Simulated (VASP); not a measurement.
The system is BaS.

```
Ba S
1.0
     3.83376    0.00000    0.00000
     0.00000    3.83376    0.00000
     0.00000    0.00000    3.83376
Ba S
1 1
Direct
  0.00000 0.00000 0.00000
  0.50000 0.50000 0.50000
```

Base run:

* Program: VASP 6.6.1
* Functional: r2SCAN
* Potentials or basis: VASP PAW PBE potentials, release 64 (Ba_sv, S)
* Cutoff: 520 eV
* k mesh: 6 × 6 × 6
* Occupations: gaussian, width 0.01 eV
* Spin: no spin polarisation

Its results: band gap on the k mesh 1.81 eV (least direct gap 1.91 eV); electronic dielectric tensor (diagonal) 5.57.

Task: The run is repeated on the same cell with these changes: functional from r2SCAN to PBE. What comes out?

Result: Band gap on the k mesh 1.44 eV (least direct gap 1.55 eV); electronic dielectric tensor (diagonal) 6.62.

Caveats: spin-orbit coupling is left out, which moves the levels of the heavy elements.

A k mesh can miss the band edges.

Timing: of two timed runs behind this (inputs of 2 atoms), the shorter took 2.8 min of wall time and the longer 27 min, on one MPI rank of Intel Xeon Platinum 8375C (Ice Lake) or Intel Xeon Platinum 8488C (Sapphire Rapids). The hosts were shared with other jobs, which can slow a run.

Checking the settings:

The output of one of the VASP runs behind these results (BaS, r2SCAN, 6×6×6 mesh) holds a warning:

```
One or more components of EFIELD_PEAD are too large for comfort. In
all probability, you are too near to the onset of Zener tunneling.
Possible SOLUTIONS:
) Choose a smaller electric field.
) Use a less dense grid of k-points.
```

The finite field is too strong for this gap and k mesh. Near the onset of Zener tunnelling the polarised state is no longer stable, and the response needn't be linear. A weaker field also needs a tight EDIFF, as the signal shrinks with it.

So the calculation was run again with this line in the INCAR, all else as before:

```
EFIELD_PEAD = 0.002 0.002 0.002
```

The warning no longer appears.

|  | first run | second run |
| --- | --- | --- |
| electronic dielectric constant, mean of the diagonal | 5.57 | 5.49 |
| largest Born charge in size, mean of the diagonal (e) | 2.88 | 2.99 |

With the change the largest Born charge rises by 0.11 e and the dielectric constant falls by 0.08 (1.4 %). The weaker field's signal is nearer the noise of the electronic convergence, so the difference is a guide to the uncertainty rather than a correction.

Both runs used VASP 6.6.1, the later one in a build with local bug fixes that don't change this comparison. The second took 11 min on one core of an Intel Xeon Platinum 8375C, on a shared host.

Launch command of the runs:

```sh
cat potpaw_PBE.64/Ba_sv/POTCAR potpaw_PBE.64/S/POTCAR > POTCAR
mpirun -np 1 vasp_std > vasp.out
```
